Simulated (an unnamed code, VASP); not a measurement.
# Cross-check of TiO2 between VASP and the unnamed code, part 2 of 3

One calculation is typed for both programs; each brings its own data sets. How far apart do they land? The cell is taken from a series of runs on this material, whose earlier steps may have relaxed, scaled, displaced or heated it; both programs get it as it stands.

VASP 6.6.1 and the unnamed code.

So far: The structure; the unnamed code: zone-centre phonons, PBE, pair 1.

## 3. VASP: zone-centre phonons, PBE, pair 1

Level of this step: PBE, no spin polarisation; plane waves and PAW (Ti_sv, O) (VASP).

The same cell, functional and mesh now go to VASP, with its own data sets.

Lines of VASP's logs that name or quote its potential files are left out.

Input file INCAR:

```
SYSTEM = TiO2
PREC = Accurate
ENCUT = 600
EDIFF = 1E-08
NELM = 120
ISMEAR = 0
SIGMA = 0.01
LREAL = .FALSE.
ALGO = Normal
GGA = PE
NBANDS = 18
LASPH = .TRUE.
LORBIT = 11
LWAVE = .FALSE.
LCHARG = .FALSE.
ISIF = 2
LDIPOL = .TRUE.
IDIPOL = 3
DIPOL = 0.5 0.5 0.353
LVHAR = .TRUE.
IBRION = 8
GGA_COMPAT = .FALSE.
EFERMI = MIDGAP
NELMDL = -8
KPAR = 2
```

Input file POSCAR:

```
TiO2
1.0
    2.9294873022      0.0000000000      0.0000000000
   -1.4647436511      2.5887861468      0.0000000000
    0.0000000000      0.0000000000     28.3080000000
Ti O
1 2
Direct
    0.0000000000      0.0000000000      0.3532570298
    0.3329048748      0.6658097496      0.3877904679
    0.6670951252      0.3341902504      0.3187235917
```

Input file KPOINTS:

```
Automatic mesh
0
Gamma
9 9 1
0 0 0
```

Potentials, in the order of the species: Ti_sv and O (PBE family, release 64).

Run with:

```console
mpirun -np 2 vasp_std
```

Numbers of over 12 decimals in the logs are rounded to 6 here.

The program printed:

```text
[banner, memory and clock lines left out]
running    2 mpi-ranks, on    1 nodes
 distrk:  each k-point on    1 cores,    2 groups
 distr:  one band on    1 cores,    1 groups

 POSCAR found type information on POSCAR TiO
 POSCAR found :  2 types and       3 ions
 LDA part: xc-table for (Slater+PW92), standard interpolation
 POSCAR, INCAR and KPOINTS ok, starting setup
 FFT: planning ... GRIDC
 FFT: planning ... GRID_SOFT
 FFT: planning ... GRID
 WAVECAR not read
 entering main loop
       N       E                     dE             d eps       ncg     rms          rms(c)
DAV:   1     0.242322281710E+03    0.24232E+03   -0.12315E+04  1100   0.118E+03
DAV:   2     0.379713901246E+01   -0.23853E+03   -0.22959E+03  1240   0.303E+02
DAV:   3    -0.332677857598E+02   -0.37065E+02   -0.36940E+02  1384   0.124E+02
DAV:   4    -0.346353256431E+02   -0.13675E+01   -0.13657E+01  1290   0.234E+01
DAV:   5    -0.347107620821E+02   -0.75436E-01   -0.75429E-01  1386   0.411E+00
DAV:   6    -0.347116187332E+02   -0.85665E-03   -0.85662E-03  1264   0.513E-01
DAV:   7    -0.347116589211E+02   -0.40188E-04   -0.40187E-04  1442   0.824E-02
DAV:   8    -0.347116591647E+02   -0.24360E-06   -0.24361E-06  1240   0.812E-03    0.222E+01
DAV:   9    -0.272608327810E+02    0.74508E+01   -0.49810E+01  1188   0.809E+01    0.969E+00
DAV:  10    -0.267335945215E+02    0.52724E+00   -0.13285E+01  1128   0.342E+01    0.726E+00
DAV:  11    -0.266123204505E+02    0.12127E+00   -0.29351E+00   988   0.209E+01    0.339E+00
DAV:  12    -0.265038524450E+02    0.10847E+00   -0.43263E-01  1040   0.680E+00    0.150E+00
DAV:  13    -0.264912150470E+02    0.12637E-01   -0.20251E-02  1122   0.163E+00    0.104E+00
DAV:  14    -0.264807469153E+02    0.10468E-01   -0.44303E-02  1094   0.253E+00    0.128E-01
[...]
DAV:  24    -0.264813773309E+02   -0.13694E-04   -0.61208E-07  1142   0.350E-03    0.128E-03
DAV:  25    -0.264813785683E+02   -0.12374E-05   -0.14665E-08  1178   0.108E-03    0.899E-04
DAV:  26    -0.264813808074E+02   -0.22391E-05   -0.28642E-08   898   0.168E-03    0.380E-04
DAV:  27    -0.264813808960E+02   -0.88656E-07   -0.28790E-09   856   0.748E-04    0.996E-05
DAV:  28    -0.264813812701E+02   -0.37409E-06   -0.20541E-09   690   0.296E-04    0.602E-05
DAV:  29    -0.264813812913E+02   -0.21195E-07   -0.27809E-10   772   0.194E-04    0.356E-05
DAV:  30    -0.264813813199E+02   -0.28536E-07   -0.78549E-11   614   0.155E-04    0.353E-05
DAV:  31    -0.264813813244E+02   -0.45793E-08    0.16430E-10   690   0.670E-05
   1 F= -.26481381E+02 E0= -.26481381E+02  d E =0.000000E+00
 Linear response reoptimize wavefunctions to high precision
DAV:   1    -0.264813813292E+02   -0.47698E-08    0.19141E-10   702   0.367E-05
DAV:   2    -0.264813813291E+02    0.58208E-10    0.19649E-10   624   0.114E-05
 Linear response DOF=           6
 Linear response progress:
  Degree of freedom:   1/  6
       N       E                     dE             d eps       ncg     rms          rms(c)
RMM:   1    -0.706021052621E+00   -0.70602E+00    0.77530E+00   911   0.127E+02
RMM:   2    -0.679825869806E+00    0.26195E-01   -0.14957E-01  1513   0.370E+00    0.276E-01
RMM:   3    -0.677824044248E+00    0.20018E-02   -0.27178E-02  1801   0.101E+00    0.146E-01
RMM:   4    -0.676993025565E+00    0.83102E-03   -0.15393E-02  1892   0.511E-01    0.254E-02
RMM:   5    -0.677856807549E+00   -0.86378E-03   -0.28623E-03  2103   0.209E-01    0.232E-02
RMM:   6    -0.678793483989E+00   -0.93668E-03   -0.38189E-04  1952   0.863E-02    0.957E-03
RMM:   7    -0.679209562278E+00   -0.41608E-03   -0.14719E-04  2001   0.496E-02    0.632E-03
RMM:   8    -0.679097515543E+00    0.11205E-03   -0.72234E-05  2095   0.265E-02    0.184E-03
RMM:   9    -0.678989525159E+00    0.10799E-03   -0.44860E-05  2091   0.166E-02    0.207E-03
RMM:  10    -0.679073730225E+00   -0.84205E-04   -0.30960E-05  1974   0.107E-02    0.296E-04
RMM:  11    -0.679081426502E+00   -0.76963E-05   -0.23494E-05  2233   0.676E-03    0.380E-04
RMM:  12    -0.679084319426E+00   -0.28929E-05   -0.14908E-05  2255   0.453E-03    0.416E-04
RMM:  13    -0.679080609023E+00    0.37104E-05   -0.12607E-05  2144   0.336E-03    0.264E-04
[...]
RMM:   7    -0.966379981850E+00   -0.75295E-03   -0.30447E-04  1844   0.101E-01    0.146E-02
RMM:   8    -0.966989078350E+00   -0.60910E-03   -0.16883E-04  1783   0.649E-02    0.708E-03
RMM:   9    -0.967223556059E+00   -0.23448E-03   -0.36023E-05  1859   0.311E-02    0.325E-03
RMM:  10    -0.967523118428E+00   -0.29956E-03   -0.43860E-05  1919   0.258E-02    0.179E-03
RMM:  11    -0.967552795038E+00   -0.29677E-04   -0.11000E-05  1948   0.132E-02    0.134E-03
RMM:  12    -0.967565679719E+00   -0.12885E-04   -0.16362E-05  1963   0.839E-03    0.951E-04
RMM:  13    -0.967565632259E+00    0.47460E-07   -0.28684E-06  1971   0.565E-03    0.514E-04
RMM:  14    -0.967559391724E+00    0.62405E-05   -0.90514E-06  1968   0.418E-03    0.308E-04
RMM:  15    -0.967550729704E+00    0.86620E-05   -0.49452E-06  2047   0.282E-03    0.141E-04
RMM:  16    -0.967534945215E+00    0.15784E-04   -0.60621E-06  2054   0.201E-03    0.182E-04
RMM:  17    -0.967523570638E+00    0.11375E-04   -0.74040E-06  1925   0.157E-03    0.630E-05
RMM:  18    -0.967521724092E+00    0.18465E-05   -0.62624E-06  2110   0.110E-03    0.301E-05
[...]
RMM:  36    -0.967521741270E+00   -0.24539E-07    0.17663E-06  1681   0.543E-05    0.167E-05
 first order change of Fermi-energy   0.28037E+00
 force on displaced ion       1 direction 3 :  -0.000   0.872 -64.881
 Linear response progress:
  Degree of freedom:   4/  6
       N       E                     dE             d eps       ncg     rms          rms(c)
RMM:   1    -0.371599626134E+00   -0.37160E+00    0.15086E-01  3407   0.404E+00
RMM:   2    -0.356014257376E+00    0.15585E-01   -0.16560E-02  2790   0.103E+00    0.184E-01
RMM:   3    -0.358156358940E+00   -0.21421E-02   -0.44755E-03  3248   0.350E-01    0.100E-01
RMM:   4    -0.360127762776E+00   -0.19714E-02   -0.11639E-03  3187   0.207E-01    0.261E-02
RMM:   5    -0.360461871400E+00   -0.33411E-03   -0.46832E-04  3696   0.964E-02    0.679E-03
RMM:   6    -0.360464591642E+00   -0.27202E-05   -0.99099E-05  3643   0.436E-02    0.453E-03
RMM:   7    -0.360436044300E+00    0.28547E-04   -0.25006E-05  3660   0.233E-02    0.250E-03
RMM:   8    -0.360429677671E+00    0.63666E-05   -0.76393E-06  3642   0.126E-02    0.104E-03
RMM:   9    -0.360443096206E+00   -0.13419E-04   -0.51371E-06  3619   0.680E-03    0.348E-04
RMM:  10    -0.360444756500E+00   -0.16603E-05   -0.41853E-06  3764   0.379E-03    0.110E-04
RMM:  11    -0.360444518290E+00    0.23821E-06   -0.57381E-06  3757   0.215E-03    0.467E-05
RMM:  12    -0.360444205436E+00    0.31285E-06   -0.25860E-06  3784   0.130E-03    0.463E-05
RMM:  13    -0.360444217776E+00   -0.12340E-07   -0.18831E-06  3759   0.749E-04    0.200E-05
RMM:  14    -0.360444154364E+00    0.63411E-07   -0.87333E-07  3836   0.449E-04    0.146E-05
RMM:  15    -0.360444025186E+00    0.12918E-06   -0.70490E-07  3747   0.271E-04    0.911E-06
RMM:  16    -0.360443918275E+00    0.10691E-06   -0.26122E-07  3645   0.176E-04    0.104E-05
RMM:  17    -0.360443949265E+00   -0.30989E-07   -0.23570E-07  3663   0.116E-04    0.650E-06
RMM:  18    -0.360443944240E+00    0.50244E-08   -0.41115E-08  3838   0.808E-05    0.302E-06
 first order change of Fermi-energy  -0.75395E-03
 force on displaced ion       2 direction 1 :  -7.844   0.021  -0.002
 Linear response progress:
  Degree of freedom:   5/  6
       N       E                     dE             d eps       ncg     rms          rms(c)
RMM:   1    -0.371630317694E+00   -0.37163E+00    0.15311E-01  2063   0.401E+00
RMM:   2    -0.356334871501E+00    0.15295E-01   -0.16424E-02  1728   0.103E+00    0.182E-01
RMM:   3    -0.358441217764E+00   -0.21063E-02   -0.44357E-03  1992   0.346E-01    0.994E-02
[... 11 lines left out ...]
RMM:  15    -0.360703690286E+00    0.49201E-07    0.19654E-07  2319   0.354E-04    0.651E-06
RMM:  16    -0.360703690542E+00   -0.25596E-09   -0.51629E-07  2320   0.219E-04    0.566E-06
RMM:  17    -0.360703667468E+00    0.23074E-07   -0.12709E-07  2351   0.140E-04    0.453E-06
RMM:  18    -0.360703649022E+00    0.18446E-07   -0.16596E-07  2173   0.983E-05    0.434E-06
RMM:  19    -0.360703640062E+00    0.89605E-08   -0.64567E-09  2312   0.677E-05    0.402E-06
 first order change of Fermi-energy   0.43261E+00
 force on displaced ion       2 direction 2 :   0.000  -7.319   0.447
 Linear response progress:
  Degree of freedom:   6/  6
       N       E                     dE             d eps       ncg     rms          rms(c)
RMM:   1    -0.428360662619E+00   -0.42836E+00    0.65142E-02  1961   0.491E+00
RMM:   2    -0.391508724165E+00    0.36852E-01   -0.20759E-02  1781   0.109E+00    0.352E-01
RMM:   3    -0.392204515336E+00   -0.69579E-03   -0.92339E-03  1794   0.577E-01    0.241E-01
RMM:   4    -0.391933449078E+00    0.27107E-03   -0.23280E-03  1788   0.322E-01    0.112E-01
RMM:   5    -0.392913899339E+00   -0.98045E-03   -0.99155E-04  1988   0.176E-01    0.238E-02
RMM:   6    -0.392844004586E+00    0.69895E-04   -0.31162E-04  2089   0.915E-02    0.133E-02
RMM:   7    -0.392865333475E+00   -0.21329E-04   -0.80606E-05  2261   0.448E-02    0.134E-02
RMM:   8    -0.392878094756E+00   -0.12761E-04   -0.16605E-05  2217   0.231E-02    0.189E-02
RMM:   9    -0.392872227542E+00    0.58672E-05   -0.13351E-05  1976   0.307E-02    0.576E-03
RMM:  10    -0.392893915376E+00   -0.21688E-04   -0.97500E-06  2025   0.985E-03    0.313E-03
RMM:  11    -0.392919811104E+00   -0.25896E-04   -0.40772E-07  1997   0.847E-03    0.147E-03
RMM:  12    -0.392923784511E+00   -0.39734E-05    0.35381E-06  2160   0.399E-03    0.121E-03
RMM:  13    -0.392923542472E+00    0.24204E-06    0.24976E-06  2025   0.304E-03    0.784E-04
RMM:  14    -0.392921284353E+00    0.22581E-05    0.41099E-06  2237   0.149E-03    0.495E-04
[...]
RMM:  23    -0.392908736050E+00   -0.37824E-07    0.57364E-07  2082   0.581E-05    0.249E-06
RMM:  24    -0.392908786895E+00   -0.50845E-07    0.75424E-07  2106   0.478E-05    0.186E-06
RMM:  25    -0.392908830055E+00   -0.43160E-07    0.47247E-07  2196   0.398E-05    0.125E-06
RMM:  26    -0.392908848406E+00   -0.18351E-07    0.83001E-07  2194   0.334E-05    0.623E-07
RMM:  27    -0.392908856246E+00   -0.78400E-08    0.64840E-07  2101   0.308E-05    0.501E-07
RMM:  28    -0.392908866323E+00   -0.10077E-07    0.11347E-06  2087   0.296E-05    0.189E-07
RMM:  29    -0.392908865118E+00    0.12055E-08    0.76826E-07  1939   0.288E-05    0.117E-07
RMM:  30    -0.392908869686E+00   -0.45684E-08    0.81146E-07  1867   0.286E-05    0.630E-08
 first order change of Fermi-energy  -0.17807E+01
 force on displaced ion       2 direction 3 :   0.000   0.530  -8.193
 Linear response finished
```

OUTCAR, selected parts (step 3):

```text
ion  position               nearest neighbor table
   1  0.000  0.000  0.353-   3 1.96   2 1.96   3 1.96   2 1.96   3 1.98   2 1.98
   2  0.333  0.666  0.388-   1 1.96   1 1.96   1 1.98
   3  0.667  0.334  0.319-   1 1.96   1 1.96   1 1.98

  LATTYP: Found a base centered orthorhombic cell.
 ALAT       =     2.9294873022
 B/A-ratio  =     1.7673987833
 C/A-ratio  =     9.6631243217

 Subroutine GETGRP returns: Found  4 space group operations
 (whereof  2 operations were pure point group operations)

The static configuration has the point symmetry C_1h.
 The point group associated with its full space group is C_2h.

 Found     25 irreducible k-points:

   k-points           NKPTS =     25   k-points in BZ     NKDIM =     25   number of bands    NBANDS=     18

   dimension x,y,z NGX =    24 NGY =   24 NGZ =  240
   dimension x,y,z NGXF=    48 NGYF=   48 NGZF=  480

   ENCUT  =  600.0 eV  44.10 Ry    6.64 a.u.   5.85  5.94 56.54*2*pi/ulx,y,z

   NELECT =      24.0000    total number of electrons

 k-points in reciprocal lattice and weights: Automatic mesh
   0.00000000  0.00000000  0.00000000       0.012
   0.11111111 -0.00000000  0.00000000       0.049
   0.22222222 -0.00000000  0.00000000       0.049
   0.33333333  0.00000000  0.00000000       0.049
   0.44444444 -0.00000000  0.00000000       0.049
   0.00000000  0.11111111  0.00000000       0.025
   0.11111111  0.11111111  0.00000000       0.049
   0.22222222  0.11111111  0.00000000       0.049
   0.33333333  0.11111111  0.00000000       0.049
[...]
0.00000000  0.44444444  0.00000000       0.025
   0.11111111  0.44444444  0.00000000       0.025

 dipolmoment           0.000000      0.000000     -0.000000 electrons x Angstroem

 average (electrostatic) potential at core
       1 -86.9255       2 -80.1221       3 -80.1221

  Total        1.7938475      0.5173378      0.0238185      0.0000000     -0.0089022      0.0000000
  in kB       13.3874887      3.8608935      0.1777578      0.0000000     -0.0664368      0.0000000
  external PRESSURE =       5.8087133 kB  Pullay stress =       0.0000000 kB

  energy-cutoff  :      600.00
  volume of cell :      214.68
      direct lattice vectors                 reciprocal lattice vectors
     2.929487302  0.000000000  0.000000000     0.341356660  0.193140712  0.000000000
    -1.464743651  2.588786147  0.000000000     0.000000000  0.386281424  0.000000000
     0.000000000  0.000000000 28.308000000     0.000000000  0.000000000  0.035325703

 POSITION                                       TOTAL-FORCE (eV/Angst)
 -----------------------------------------------------------------------------------
      0.00000      0.00000     10.00000         0.000000      0.000000     -0.000000
      0.00000      1.72364     10.97757         0.000000     -0.004539      0.055532
      1.46474      0.86515      9.02243        -0.000000      0.004539     -0.055532
 -----------------------------------------------------------------------------------
    total drift:                               -0.000000      0.000001      0.000020

 Eigenvectors and eigenvalues of the dynamical matrix
 ----------------------------------------------------

   1 f  =   19.995493 THz   125.635387 2PiTHz  666.977849 cm-1    82.694677 meV
             X         Y         Z           dx          dy          dz
      0.000000  0.000000 10.000000     0.000000   -0.020976    0.932605
      0.000000  1.723639 10.977573     0.000000    0.017959   -0.254128
      1.464744  0.865147  9.022427    -0.000000    0.017959   -0.254128

   2 f  =   17.667855 THz   111.010409 2PiTHz  589.336216 cm-1    73.068345 meV
             X         Y         Z           dx          dy          dz
      0.000000  0.000000 10.000000     0.000000    0.000000   -0.000000
      0.000000  1.723639 10.977573     0.000000    0.033202   -0.706327
      1.464744  0.865147  9.022427    -0.000000   -0.033202    0.706327

   3 f  =   14.870188 THz    93.432146 2PiTHz  496.016076 cm-1    61.498128 meV
             X         Y         Z           dx          dy          dz
      0.000000  0.000000 10.000000    -0.000000   -0.000000   -0.000000
      0.000000  1.723639 10.977573     0.707107    0.000000    0.000000
      1.464744  0.865147  9.022427    -0.707107   -0.000000   -0.000000

   4 f  =   14.499263 THz    91.101556 2PiTHz  483.643354 cm-1    59.964107 meV
             X         Y         Z           dx          dy          dz
      0.000000  0.000000 10.000000    -0.000000   -0.000000   -0.000000
      0.000000  1.723639 10.977573    -0.000000    0.706327    0.033202
      1.464744  0.865147  9.022427     0.000000   -0.706327   -0.033202

   5 f  =    5.550310 THz    34.873623 2PiTHz  185.138398 cm-1    22.954225 meV
             X         Y         Z           dx          dy          dz
      0.000000  0.000000 10.000000     0.631843   -0.000000   -0.000000
      0.000000  1.723639 10.977573    -0.548076    0.000000   -0.000000
      1.464744  0.865147  9.022427    -0.548076    0.000000   -0.000000

   6 f  =    4.700713 THz    29.535451 2PiTHz  156.798910 cm-1    19.440578 meV
             X         Y         Z           dx          dy          dz
      0.000000  0.000000 10.000000    -0.000000   -0.631294   -0.052670
      0.000000  1.723639 10.977573     0.000000    0.546190   -0.031993
      1.464744  0.865147  9.022427     0.000000    0.546190   -0.031993

   7 f/i=    0.000552 THz     0.003469 2PiTHz    0.018419 cm-1     0.002284 meV
             X         Y         Z           dx          dy          dz
      0.000000  0.000000 10.000000    -0.000000    0.774283    0.000265
      0.000000  1.723639 10.977573    -0.000000    0.447485    0.000154
      1.464744  0.865147  9.022427    -0.000000    0.447485    0.000154

   8 f/i=    0.007791 THz     0.048954 2PiTHz    0.259887 cm-1     0.032222 meV
             X         Y         Z           dx          dy          dz
      0.000000  0.000000 10.000000     0.775096    0.000000    0.000000
      0.000000  1.723639 10.977573     0.446780    0.000000    0.000000
      1.464744  0.865147  9.022427     0.446780    0.000000    0.000000

   9 f/i=   11.420549 THz    71.757428 2PiTHz  380.948522 cm-1    47.231576 meV
             X         Y         Z           dx          dy          dz
      0.000000  0.000000 10.000000     0.000000    0.038913   -0.357034
      0.000000  1.723639 10.977573     0.000000   -0.033333   -0.659087
      1.464744  0.865147  9.022427     0.000000   -0.033333   -0.659087

 ELASTIC MODULI CONTR FROM IONIC RELAXATION (kBar)
 Direction    XX          YY          ZZ          XY          YZ          ZX
 --------------------------------------------------------------------------------
 XX        -153.4700   -142.8910   -220.7795      0.0000     31.1480     -0.0000
 YY        -142.8910   -141.9551   -215.0180      0.0000     -8.9854     -0.0000
 ZZ        -220.7795   -215.0180   -327.6437      0.0000      4.5068     -0.0000
 XY           0.0000      0.0000      0.0000     -3.5080      0.0000     28.2444
 YZ          31.1480     -8.9854      4.5068      0.0000   -168.2018     -0.0000
 ZX          -0.0000     -0.0000     -0.0000     28.2444     -0.0000   -227.4106
 --------------------------------------------------------------------------------

 vacuum level on the upper side and lower side of the slab         1.813         1.813
```

This run has no spin polarisation, so a moment on Ti, if there is one, isn't seen. The gap is read on the k-mesh alone, so it is an upper bound where the band edges lie off the mesh. Energies printed during the response cycles are not total energies of the cell.

## 4. Comparison

Known differences besides the potentials themselves: fixed occupations in the unnamed code, narrow Gaussian smearing in VASP; the unnamed code cuts the interaction across the vacuum, VASP repeats the sheet with a dipole correction (LDIPOL); the cutoff is 420 eV in the unnamed code and 600 eV in VASP. Total energies have different zeros and are not compared.

Compared:

```csv
quantity,unnamed code,VASP,difference
frequency 1 of the sorted lists (cm⁻¹),0.0,-380.9,+380.9
```

That frequency is where the two lists differ most. Here are all the zone-centre modes by rising frequency (cm⁻¹; imaginary ones negative). Three are rigid translations and should lie at zero:

```csv
program,modes
unnamed code,"0.0, 0.0, 0.0, 134.3, 170.3, 479.6, 492.6, 586.8, 632.0"
VASP,"-380.9, -0.3, 0.0, 156.8, 185.1, 483.6, 496.0, 589.3, 667.0"
```

Not compared: the zone-centre modes one by one (VASP has an acoustic mode far from zero). Where the cell holds vacuum, a pressure given here is an average over it and none of the material.

## Rerun: the dipole correction in a response run

The input of VASP's phonon run in step 3 combines linear response (IBRION = 8) with the dipole correction (LDIPOL). VASP doesn't warn of that, but in this version the combination can spoil the modes that move atoms along the normal. The modes show it: a free slab can be moved in any direction at no cost, so three of them must be zero, yet only two lie within 10 cm⁻¹ of zero.

The rerun leaves the dipole correction out. Changes to INCAR:

```diff
-LDIPOL = .TRUE.
-IDIPOL = 3
-DIPOL = 0.5 0.5 0.353
-LVHAR = .TRUE.
-KPAR = 2
+KPAR = 4
```

KPAR shares the k points among the ranks. The runs of the test:

| run | LDIPOL |
| --- | --- |
| first run | on |
| rerun | off |
| finite displacements | on |

The modes in cm⁻¹, with imaginary ones negative and each column sorted, so that a row need not be the same vibration throughout:

| no. | first run | rerun | finite displacements | unnamed code, unchanged |
| --- | --- | --- | --- | --- |
| 1 | -380.9 | -0.9 | -0.2 | 0.0 |
| 2 | -0.3 | -0.3 | -0.1 | 0.0 |
| 3 | 0.0 | -0.2 | 0.0 | 0.0 |
| 4 | 156.8 | 153.2 | 153.3 | 134.3 |
| 5 | 185.1 | 185.1 | 186.1 | 170.3 |
| 6 | 483.6 | 483.6 | 483.4 | 479.6 |
| 7 | 496.0 | 496.0 | 496.1 | 492.6 |
| 8 | 589.3 | 587.7 | 587.3 | 586.8 |
| 9 | 667.0 | 630.2 | 633.2 | 632.0 |

Finite displacements (IBRION = 6) are an independent check, and do work with the dipole correction. Row by row, the rerun and that check differ by at most 3.1 cm⁻¹. Differences are taken before rounding. The first run was on 2 MPI ranks of Intel Xeon Platinum 8559C (Emerald Rapids), shared host. The new runs used another build of VASP 6.6.1, on 4 MPI ranks of AMD EPYC (Zen 3) in a virtual machine, shared host.

Row by row, the first run and the rerun differ most at no. 1 (-380.9 against -0.9 cm⁻¹) and no. 9 (667.0 against 630.2 cm⁻¹). Row by row, the rerun and the unnamed code differ most at no. 4 (153.2 against 134.3 cm⁻¹) and no. 5 (185.1 against 170.3 cm⁻¹). The new values replace the first ones. The other numbers above are still those of the first settings.

(Continued in part 3 of 3.)

[Lines on the potential files, build, host, timing and source positions are cut from VASP's logs without a mark.]

[Logs are printed without paths, hosts, clocks, repeated set-up lines and the standing remarks that a program may print on its own settings, such as how far it seeks lower states.]

[Hosts, paths, dates, database ids (printed as entryN), source tags and the programs' standing remarks are cut or masked in the printed files.]

[VASP runs that did not converge can be left out without a line of their own.]
